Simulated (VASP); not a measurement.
**G0W0 gap of MoS2 against strain**

Wanted: the deformation potential of the gap of MoS2, from G0W0. The cell has space group P6_3/mmc. The start is a cell from a database of measured crystal structures.

Main program and level: VASP 6.6.1; PBE, no spin polarisation; plane waves and PAW (Mo_sv, S), in the first sound run; inputs show where later runs differ.

Report form: the programs' logs are mostly left out.

The database entry behind the starting cell differs from later determinations by our own check (about 0.3 % long), so it need not match the best structure at ambient conditions.

## 1. The structure

It takes space group P6_3/mmc (No. 194, hexagonal). The conventional cell has a = 3.169 Å, b = 3.169 Å, c = 12.324 Å, α = 90.00°, β = 90.00°, γ = 120.00°. Nearest to Mo lie 6 S at 2.41 Å. Nearest to S lie 3 Mo at 2.41 Å. Farther neighbours and most contacts between anions are not listed.

## 2. Relaxation

The atoms are relaxed first inside the given cell, which is kept (ISIF = 2), since band edges depend on the positions.

The input, INCAR:

```
SYSTEM = MoS2
PREC = Accurate
ENCUT = 400
EDIFF = 1E-06
NELM = 100
ISMEAR = 0
SIGMA = 0.05
LREAL = .FALSE.
ALGO = Normal
GGA = PE
NBANDS = 32
LASPH = .TRUE.
LWAVE = .FALSE.
LCHARG = .FALSE.
KPAR = 8
IBRION = 2
NSW = 60
ISIF = 2
EDIFFG = -0.01
```

The input, POSCAR:

```
MoS2
1.0
    3.1690000000      0.0000000000      0.0000000000
   -1.5845000000      2.7444345046      0.0000000000
    0.0000000000      0.0000000000     12.3240000000
Mo S
2 4
Direct
    0.6666666667      0.3333333333      0.7500000000
    0.3333333333      0.6666666667      0.2500000000
    0.6666666667      0.3333333333      0.3770000000
    0.3333333333      0.6666666667      0.8770000000
    0.6666666667      0.3333333333      0.1230000000
    0.3333333333      0.6666666667      0.6230000000
```

The input, KPOINTS:

```
Automatic mesh
0
Gamma
7 7 2
0 0 0
```

PAW data sets: Mo_sv and S (PBE family, release 64).

Launch:

```sh
> mpirun -np 8 vasp_std
```

Run time: 6.8 s. Hardware: 8 MPI ranks of Intel Xeon 6975P-C (Granite Rapids), shared host; peak memory 1.9 GiB; 50 s of CPU time.

The run keeps the 24 symmetry operations of its start, so it cannot find a distortion of lower symmetry.

Hardly anything moved in the relaxation; the energy changed by under 0.2 meV an atom.

Numbers from this step:

```yaml
free_energy_toten: -43.61 eV
fermi_energy: 7.764 eV
pressure: 1.927 GPa
```

At PBE, with these data sets, the largest force is down to 0.0049 eV/Å.

## 3. Ground state

This step: PBE, no spin polarisation; plane waves and PAW (Mo_sv_GW, S_GW) (VASP 6.6.1).

The orbitals come from a self-consistent PBE run with a tight EDIFF and a narrow smearing. KPOINTS_OPT adds the bands along a path, which shows whether the mesh holds the band edges.

The input, INCAR:

```
SYSTEM = MoS2
PREC = Accurate
ENCUT = 370
EDIFF = 1E-08
NELM = 100
ISMEAR = 0
SIGMA = 0.01
LREAL = .FALSE.
ALGO = Normal
GGA = PE
NBANDS = 32
LASPH = .TRUE.
LORBIT = 11
LWAVE = .TRUE.
LCHARG = .FALSE.
KPAR = 4
```

The input, POSCAR:

```
MoS2
1.0
    3.1690000000      0.0000000000      0.0000000000
   -1.5845000000      2.7444345046      0.0000000000
    0.0000000000      0.0000000000     12.3240000000
Mo S
2 4
Direct
    0.6666666667      0.3333333333      0.7500000000
    0.3333333333      0.6666666667      0.2500000000
    0.6666666667      0.3333333333      0.3767056880
    0.3333333333      0.6666666667      0.8767056880
    0.6666666667      0.3333333333      0.1232943120
    0.3333333333      0.6666666667      0.6232943120
```

The input, KPOINTS:

```
Automatic mesh
0
Gamma
6 6 1
0 0 0
```

The input, KPOINTS_OPT:

```
Line mode
12
Line-mode
Reciprocal
  0.00000000   0.00000000   0.00000000 GAMMA
  0.50000000   0.00000000   0.00000000 M

  0.50000000   0.00000000   0.00000000 M
  0.33333333   0.33333333   0.00000000 K

  0.33333333   0.33333333   0.00000000 K
  0.00000000   0.00000000   0.00000000 GAMMA

  0.00000000   0.00000000   0.00000000 GAMMA
  0.00000000   0.00000000   0.50000000 A

  0.00000000   0.00000000   0.50000000 A
  0.50000000   0.00000000   0.50000000 L

  0.50000000   0.00000000   0.50000000 L
  0.33333333   0.33333333   0.50000000 H

  0.33333333   0.33333333   0.50000000 H
  0.00000000   0.00000000   0.50000000 A

  0.50000000   0.00000000   0.50000000 L
  0.50000000   0.00000000   0.00000000 M

  0.33333333   0.33333333   0.00000000 K
  0.33333333   0.33333333   0.50000000 H
```

PAW data sets: Mo_sv_GW and S_GW (PBE family, release 64).

Launch:

```sh
> mpirun -np 8 vasp_std
```

The job ended after 24 s (8 MPI ranks; peak memory 1.6 GiB).

This step gave:

```
free energy (TOTEN)               : -45.08 eV
Fermi energy                      : 7.555 eV
pressure                          : 2.453 GPa
least gap on mesh and path        : 0.8779 eV
least direct gap on mesh and path : 1.649 eV
```

The highest empty bands on the path are converged less tightly, to about 0.1 eV. Electronic bands along the path, in eV, zero at the valence-band top; v1 is the highest filled band, c1 the lowest empty one:

| point | v4 | v3 | v2 | v1 | c1 | c2 | c3 | c4 |
| --- | --- | --- | --- | --- | --- | --- | --- | --- |
| Γ | -2.16 | -1.19 | -1.15 | 0.00 | 2.09 | 2.09 | 2.12 | 2.15 |
| 0.45 of the way | -2.23 | -1.48 | -1.37 | -1.25 | 1.23 | 1.65 | 1.86 | 1.98 |
| M | -1.75 | -1.56 | -1.41 | -1.29 | 1.58 | 1.63 | 1.99 | 2.24 |
| 0.45 of the way | -2.75 | -2.34 | -1.13 | -0.95 | 1.47 | 1.59 | 2.22 | 2.42 |
| K | -2.70 | -2.70 | -0.78 | -0.62 | 1.03 | 1.03 | 1.85 | 2.83 |
| 0.45 of the way | -1.83 | -1.75 | -1.51 | -1.49 | 0.88 | 1.65 | 1.76 | 1.85 |
| Γ | -2.16 | -1.19 | -1.15 | 0.00 | 2.09 | 2.09 | 2.12 | 2.12 |
| 0.55 of the way | -2.17 | -1.91 | -0.59 | -0.08 | 2.09 | 2.09 | 2.10 | 2.11 |
| A | -2.18 | -2.18 | -0.27 | -0.27 | 2.09 | 2.09 | 2.10 | 2.14 |
| 0.55 of the way | -2.15 | -2.15 | -1.50 | -1.50 | 1.57 | 1.57 | 1.63 | 1.63 |
| L | -1.65 | -1.65 | -1.34 | -1.34 | 1.60 | 1.60 | 2.13 | 2.13 |
| 0.45 of the way | -2.58 | -2.58 | -1.03 | -1.03 | 1.53 | 1.53 | 2.29 | 2.29 |
| H | -2.87 | -2.87 | -0.71 | -0.71 | 1.03 | 1.03 | 2.31 | 2.31 |
| 0.55 of the way | -1.70 | -1.70 | -1.41 | -1.41 | 1.26 | 1.26 | 1.79 | 1.79 |
| A | -2.18 | -2.18 | -0.27 | -0.27 | 2.09 | 2.09 | 2.10 | 2.12 |
| jump to L | -1.65 | -1.65 | -1.34 | -1.34 | 1.60 | 1.60 | 2.13 | 2.13 |
| 0.45 of the way | -1.72 | -1.59 | -1.38 | -1.30 | 1.59 | 1.62 | 2.04 | 2.21 |
| M | -1.75 | -1.56 | -1.41 | -1.29 | 1.58 | 1.63 | 1.99 | 2.24 |
| jump to K | -2.70 | -2.70 | -0.78 | -0.62 | 1.03 | 1.03 | 1.85 | 2.83 |
| 0.45 of the way | -2.76 | -2.76 | -0.77 | -0.65 | 1.03 | 1.03 | 1.96 | 2.71 |
| H | -2.87 | -2.87 | -0.71 | -0.71 | 1.03 | 1.03 | 2.31 | 2.31 |

Of the projections kept (Mo, S), the largest for each band there, as a share of the weight inside these atoms' spheres; weight between the spheres isn't counted:

| point | v4 | v3 | v2 | v1 | c1 | c2 | c3 | c4 |
| --- | --- | --- | --- | --- | --- | --- | --- | --- |
| Γ | Mo 0.56 | S 0.95 | Mo 0.80 | Mo 0.65 | S 0.54 | S 0.54 | S 0.56 | S 0.57 |
| M | S 0.86 | S 0.85 | Mo 0.57 | Mo 0.66 | Mo 0.95 | Mo 0.94 | Mo 0.90 | Mo 0.89 |
| K | S 0.71 | S 0.71 | Mo 0.83 | Mo 0.80 | Mo 0.90 | Mo 0.90 | Mo 0.70 | Mo 0.76 |
| Γ | Mo 0.56 | S 0.95 | Mo 0.80 | Mo 0.65 | S 0.54 | S 0.54 | S 0.56 | S 0.56 |
| A | Mo 0.55 | Mo 0.55 | Mo 0.59 | Mo 0.59 | S 0.55 | S 0.55 | S 0.55 | S 0.56 |
| L | S 0.86 | S 0.86 | Mo 0.62 | Mo 0.62 | Mo 0.95 | Mo 0.95 | Mo 0.89 | Mo 0.89 |

The cell has a gap of 0.878 eV on mesh and path and a pressure of +2.5 GPa, which holds the misfit of the given cell and coordinates with this functional, and any error of cutoff, mesh and data sets. Spin-orbit coupling is left out, which can shift or reorder these edges.

## 4. Empty bands

ALGO = Exact makes the empty bands from the converged ground state in one step. LOPTICS writes the k-derivatives of the orbitals (WAVEDER), which give the long-wavelength limit of the screening.

The input, INCAR:

```
SYSTEM = MoS2
PREC = Accurate
ENCUT = 370
ISMEAR = 0
SIGMA = 0.01
LREAL = .FALSE.
GGA = PE
NBANDS = 320
LASPH = .TRUE.
ALGO = Exact
NELM = 1
LWAVE = .TRUE.
LCHARG = .FALSE.
LOPTICS = .TRUE.
NEDOS = 1000
CSHIFT = 0.1
```

POSCAR is that of step 3.

KPOINTS is that of step 3.

Launch:

```sh
> mpirun -np 8 vasp_std
```

The job ended after 11 s (8 MPI ranks; peak memory 1.7 GiB; 87 s of CPU time).

The gap is read on the k-mesh alone, so it is an upper bound where the band edges lie off the mesh, and a coarse mesh can show a gap where there is none.

A gap read on the k-mesh alone can miss the band edges.

This step gave:

```
gap on the k-mesh              : 0.8873 eV
least direct gap on the k-mesh : 1.649 eV
```

WAVECAR now holds 320 bands for 52 electrons. Its independent-particle dielectric tensor has xx, yy, zz = 16.7, 16.7, 10.6 on this mesh. It isn't tested for convergence in mesh or bands and lacks local fields, and at a small direct gap a coarse mesh makes it too large, which overscreens the GW step.

## 5. G0W0

This step: G0W0 on PBE, no spin polarisation; plane waves and PAW (Mo_sv_GW, S_GW) (VASP 6.6.1).

G0W0 keeps orbitals and screening fixed and shifts each of the lowest NBANDSGW levels once.

The input, INCAR:

```
SYSTEM = MoS2
PREC = Accurate
ENCUT = 370
ISMEAR = 0
SIGMA = 0.01
LREAL = .FALSE.
GGA = PE
NBANDS = 320
LASPH = .TRUE.
ALGO = EVGW0
NELMGW = 1
ENCUTGW = 120
NOMEGA = 48
PRECFOCK = Fast
NBANDSGW = 40
LWAVE = .FALSE.
LCHARG = .FALSE.
```

POSCAR is that of step 4.

KPOINTS is that of step 4.

Launch:

```sh
> mpirun -np 8 vasp_std
```

Wall time 2.4 min (8 MPI ranks); peak memory 2.4 GiB; 19 min of CPU time.

This step gave:

| Item | Value |
| --- | --- |
| quasiparticle gap on the mesh | 1.344 eV |
| smallest direct quasiparticle gap on the mesh | 2.195 eV |
| gap of the starting orbitals on the mesh | 0.8873 eV |

GW takes the gap from 0.887 to 1.344 eV. Spin-orbit coupling is left out. The value holds for 320 bands, ENCUTGW = 120 eV and this mesh, and isn't shown to be converged in them. VASP warns that the automatic setting of its frequency mesh failed and advises more k points, so the value is in doubt.

## 6. Ground state of a strained cell, scale 0.98

This step: PBE, no spin polarisation; plane waves and PAW (Mo_sv_GW, S_GW) (VASP 6.6.1).

The two in-plane lattice vectors are scaled by 0.98, at the same cutoff, mesh and band count, and the chain is run again.

The input, INCAR:

```
SYSTEM = MoS2
PREC = Accurate
ENCUT = 370
EDIFF = 1E-08
NELM = 100
ISMEAR = 0
SIGMA = 0.01
LREAL = .FALSE.
ALGO = Normal
GGA = PE
NBANDS = 32
LASPH = .TRUE.
LORBIT = 11
LWAVE = .TRUE.
LCHARG = .FALSE.
KPAR = 4
```

Edit POSCAR of step 5 so:

```diff
@@ -2,4 +2,4 @@
 1.0
-    3.1690000000      0.0000000000      0.0000000000
-   -1.5845000000      2.7444345046      0.0000000000
+    3.1056200000      0.0000000000      0.0000000000
+   -1.5528100000      2.6895458145      0.0000000000
     0.0000000000      0.0000000000     12.3240000000
```

KPOINTS is that of step 5.

Launch:

```sh
> mpirun -np 8 vasp_std
```

It took 7 s on 8 MPI ranks; peak memory 1.3 GiB.

Numbers from this step:

- free energy (TOTEN): -44.92 eV
- Fermi energy: 8.004 eV
- pressure: 9.020 GPa
- gap on the k-mesh: 0.9336 eV
- least direct gap on the k-mesh: 1.848 eV

The run ends at a pressure of 9.02 GPa, with forces up to 0.45 eV/Å.

## 7. Empty bands, scale 0.98

The empty bands are made again, for the run that follows.

The input, INCAR:

```
SYSTEM = MoS2
PREC = Accurate
ENCUT = 370
ISMEAR = 0
SIGMA = 0.01
LREAL = .FALSE.
GGA = PE
NBANDS = 320
LASPH = .TRUE.
ALGO = Exact
NELM = 1
LWAVE = .TRUE.
LCHARG = .FALSE.
LOPTICS = .TRUE.
NEDOS = 1000
CSHIFT = 0.1
```

POSCAR is that of step 6.

KPOINTS is that of step 6.

Launch:

```sh
> mpirun -np 8 vasp_std
```

It took 12 s on 8 MPI ranks; peak memory 1.8 GiB.

## 8. G0W0, scale 0.98

This step: G0W0 on PBE, no spin polarisation; plane waves and PAW (Mo_sv_GW, S_GW) (VASP 6.6.1).

G0W0 on the strained cell, with unchanged settings.

The input, INCAR:

```
SYSTEM = MoS2
PREC = Accurate
ENCUT = 370
ISMEAR = 0
SIGMA = 0.01
LREAL = .FALSE.
GGA = PE
NBANDS = 320
LASPH = .TRUE.
ALGO = EVGW0
NELMGW = 1
ENCUTGW = 120
NOMEGA = 48
PRECFOCK = Fast
NBANDSGW = 40
LWAVE = .FALSE.
LCHARG = .FALSE.
```

POSCAR is that of step 7.

KPOINTS is that of step 7.

Launch:

```sh
> mpirun -np 8 vasp_std
```

It took 2.1 min on 8 MPI ranks; peak memory 2.4 GiB; 17 min of CPU time.

The gap is now 1.392 eV, +48 meV against the unstrained cell. Spin-orbit coupling is left out. VASP warns that the automatic setting of its frequency mesh failed and advises more k points, so the value is in doubt.

## 9. Ground state of a strained cell, scale 0.99

This step: PBE, no spin polarisation; plane waves and PAW (Mo_sv_GW, S_GW) (VASP 6.6.1).

The two in-plane lattice vectors are scaled by 0.99, at the same cutoff, mesh and band count, and the chain is run again.

The input, INCAR:

```
SYSTEM = MoS2
PREC = Accurate
ENCUT = 370
EDIFF = 1E-08
NELM = 100
ISMEAR = 0
SIGMA = 0.01
LREAL = .FALSE.
ALGO = Normal
GGA = PE
NBANDS = 32
LASPH = .TRUE.
LORBIT = 11
LWAVE = .TRUE.
LCHARG = .FALSE.
KPAR = 4
```

Edit POSCAR of step 8 so:

```diff
@@ -2,4 +2,4 @@
 1.0
-    3.1056200000      0.0000000000      0.0000000000
-   -1.5528100000      2.6895458145      0.0000000000
+    3.1373100000      0.0000000000      0.0000000000
+   -1.5686550000      2.7169901596      0.0000000000
     0.0000000000      0.0000000000     12.3240000000
```

KPOINTS is that of step 8.

Launch:

```sh
> mpirun -np 8 vasp_std
```

Elapsed: 7.6 s, on 8 MPI ranks; peak memory 1.4 GiB.

The run ends at a pressure of 5.59 GPa, with forces up to 0.22 eV/Å.

## 10. Empty bands, scale 0.99

The input, INCAR:

```
SYSTEM = MoS2
PREC = Accurate
ENCUT = 370
ISMEAR = 0
SIGMA = 0.01
LREAL = .FALSE.
GGA = PE
NBANDS = 320
LASPH = .TRUE.
ALGO = Exact
NELM = 1
LWAVE = .TRUE.
LCHARG = .FALSE.
LOPTICS = .TRUE.
NEDOS = 1000
CSHIFT = 0.1
```

POSCAR is that of step 9.

KPOINTS is that of step 9.

Launch:

```sh
> mpirun -np 8 vasp_std
```

The job ended after 12 s (8 MPI ranks; peak memory 1.7 GiB).

## 11. G0W0, scale 0.99

This step: G0W0 on PBE, no spin polarisation; plane waves and PAW (Mo_sv_GW, S_GW) (VASP 6.6.1).

The input, INCAR:

```
SYSTEM = MoS2
PREC = Accurate
ENCUT = 370
ISMEAR = 0
SIGMA = 0.01
LREAL = .FALSE.
GGA = PE
NBANDS = 320
LASPH = .TRUE.
ALGO = EVGW0
NELMGW = 1
ENCUTGW = 120
NOMEGA = 48
PRECFOCK = Fast
NBANDSGW = 40
LWAVE = .FALSE.
LCHARG = .FALSE.
```

POSCAR is that of step 10.

KPOINTS is that of step 10.

Launch:

```sh
> mpirun -np 8 vasp_std
```

Elapsed: 2.2 min, on 8 MPI ranks; peak memory 2.5 GiB; 17 min of CPU time.

The gap is now 1.366 eV, +22 meV against the unstrained cell. Spin-orbit coupling is left out. VASP warns that the automatic setting of its frequency mesh failed and advises more k points, so the value is in doubt.

## 12. Ground state of a strained cell, scale 1.01

This step: PBE, no spin polarisation; plane waves and PAW (Mo_sv_GW, S_GW) (VASP 6.6.1).

The two in-plane lattice vectors are scaled by 1.01, at the same cutoff, mesh and band count, and the chain is run again.

The input, INCAR:

```
SYSTEM = MoS2
PREC = Accurate
ENCUT = 370
EDIFF = 1E-08
NELM = 100
ISMEAR = 0
SIGMA = 0.01
LREAL = .FALSE.
ALGO = Normal
GGA = PE
NBANDS = 32
LASPH = .TRUE.
LORBIT = 11
LWAVE = .TRUE.
LCHARG = .FALSE.
KPAR = 4
```

Edit POSCAR of step 11 so:

```diff
@@ -2,4 +2,4 @@
 1.0
-    3.1373100000      0.0000000000      0.0000000000
-   -1.5686550000      2.7169901596      0.0000000000
+    3.2006900000      0.0000000000      0.0000000000
+   -1.6003450000      2.7718788496      0.0000000000
     0.0000000000      0.0000000000     12.3240000000
```

KPOINTS is that of step 11.

Launch:

```sh
> mpirun -np 8 vasp_std
```

Elapsed: 5.4 s, on 8 MPI ranks; peak memory 1.3 GiB.

The run ends at a pressure of -0.38 GPa, with forces up to 0.18 eV/Å.

## 13. Empty bands, scale 1.01

The input, INCAR:

```
SYSTEM = MoS2
PREC = Accurate
ENCUT = 370
ISMEAR = 0
SIGMA = 0.01
LREAL = .FALSE.
GGA = PE
NBANDS = 320
LASPH = .TRUE.
ALGO = Exact
NELM = 1
LWAVE = .TRUE.
LCHARG = .FALSE.
LOPTICS = .TRUE.
NEDOS = 1000
CSHIFT = 0.1
```

POSCAR is that of step 12.

KPOINTS is that of step 12.

Launch:

```sh
> mpirun -np 8 vasp_std
```

The job ended after 11 s (8 MPI ranks; peak memory 1.7 GiB; 81 s of CPU time).

## Correction: the frequency grid was too coarse

The log of the run of step 5 flags a fault:

```text
 -----------------------------------------------------------------------------
|                                                                             |
|           W    W    AA    RRRRR   N    N  II  N    N   GGGG   !!!           |
|           W    W   A  A   R    R  NN   N  II  NN   N  G    G  !!!           |
|           W    W  A    A  R    R  N N  N  II  N N  N  G       !!!           |
|           W WW W  AAAAAA  RRRRR   N  N N  II  N  N N  G  GGG   !            |
|           WW  WW  A    A  R   R   N   NN  II  N   NN  G    G                |
|           W    W  A    A  R    R  N    N  II  N    N   GGGG   !!!           |
|                                                                             |
|     Automatic setting of frequency mesh for GW failed. Frequency mesh       |
|     properly not suitable for determining QP energies. Consider             |
|     increasing number of kpoints.                                           |
|                                                                             |
 -----------------------------------------------------------------------------
```

NOMEGA = 48 has to cover frequencies up to 384 eV, and near 10 eV its points are 0.79 eV apart. Its first step, 0.93 eV, is too large beside a starting gap of 0.89 eV. The warning suggests more k points, but the grid itself can be refined on the same mesh. A coarse grid also brings a wide broadening, because the default CSHIFT goes as OMEGAMAX/NOMEGA, and that shifts the quasiparticle levels.

The rerun takes more frequencies, sets the end of the grid's dense part (OMEGAMAX), and fixes CSHIFT so that grid and broadening can be tested one at a time. After a fresh ground state and empty bands, the GW step runs with these changes:

```diff
-NOMEGA = 48
+NOMEGA = 384
+MAXMEM = 1400
+OMEGAMAX = 30
+CSHIFT = 0.2
```

MAXMEM only caps each rank's memory. Started by `mpirun -np 8 vasp_std`, it gives these band edges in OUTCAR:

```text
 k-point   1 :       0.0000    0.0000    0.0000
  band No.  KS-energies  QP-energies   sigma(KS)   V_xc(KS)     V^pw_x(r,r')   Z            occupation Imag(sigma)
    ...
     26       7.4758       7.5217     -16.2191     -16.2811     -16.8138       0.7383       2.0000       0.0185
    ...
 k-point   5 :       0.1667    0.1667    0.0000
  band No.  KS-energies  QP-energies   sigma(KS)   V_xc(KS)     V^pw_x(r,r')   Z            occupation Imag(sigma)
    ...
     27       8.3631       8.7376     -14.5081     -15.0110     -10.7570       0.7448       0.0000      -0.0381
```

The series that tests it:

| run | NOMEGA | OMEGAMAX (eV) | CSHIFT (eV) | spacing near 10 eV (eV) | grid warning | gap (eV) | wall time |
| --- | --- | --- | --- | --- | --- | --- | --- |
| first run | 48 | default | default | 0.79 | yes | 1.344 | 2.4 min |
| the same again | 48 | default | default | 0.79 | yes | 1.344 | 3 min |
| test | 192 | 30 | 0.4 | 0.31 | no | 1.228 | 3.4 min |
| test | 192 | 30 | 0.2 | 0.31 | no | 1.218 | 4.2 min |
| rerun | 384 | 30 | 0.2 | 0.15 | no | 1.216 | 5 min |

Doubling the grid from 192 to 384 points moves the gap by 2 meV, and the warning is gone. Halving the broadening from 0.4 to 0.2 eV moves it by 10 meV. That leaves about 0.02 eV of doubt from the frequency integration. The first run was on 8 MPI ranks of Intel Xeon 6975P-C (Granite Rapids), shared host. The new runs used another build of VASP 6.6.1, on 8 MPI ranks of AMD EPYC (Zen 4) in a virtual machine, shared host.

Each of these GW runs was repeated in this way:

| run | first gap (eV) | rerun (eV) | change (eV) | direct gap (eV) | NOMEGA | last doubling (eV) | wall time, on various hosts |
| --- | --- | --- | --- | --- | --- | --- | --- |
| G0W0 on PBE, first cell vector 3.169 Å (step 5) | 1.344 | 1.216 | -0.128 | 2.195 → 2.075 | 48 → 384 | -0.002 | 2.4 min (8 ranks) → 5 min (8 ranks) |
| G0W0 on PBE, first cell vector 3.106 Å (step 8) | 1.392 | 1.274 | -0.119 | 2.416 → 2.301 | 48 → 384 | -0.001 | 2.1 min (8 ranks) → 4.5 min (8 ranks) |
| G0W0 on PBE, first cell vector 3.137 Å (step 11) | 1.366 | 1.243 | -0.123 | 2.303 → 2.185 | 48 → 384 | -0.001 | 2.2 min (8 ranks) → 4.8 min (8 ranks) |

The coarse grids put every gap too high, by 0.12 to 0.13 eV. The reruns' values replace them. Differences between these gaps change by up to 0.010 eV. Anything else that rests on VASP's first quasiparticle levels still carries the first grid's error. The reruns keep the bands, response cutoff and k mesh of the first, so they say nothing about convergence in those.

[end of part 1 of 2]

[Lines on the potential files, build, host, timing and source positions are cut from VASP's logs without a mark.]

[Logs are printed without paths, hosts, clocks, repeated set-up lines and the standing remarks that a program may print on its own settings, such as how far it seeks lower states.]

[Hosts, paths, dates, database ids (printed as entryN), source tags and the programs' standing remarks are cut or masked in the printed files.]

[Pressures printed for these runs are not shown converged in the cutoff: they can be off by several GPa and have the wrong sign.]

[In band tables of VASP the shares of atoms and orbitals are scaled to a sum of 1 inside the atoms' spheres.]
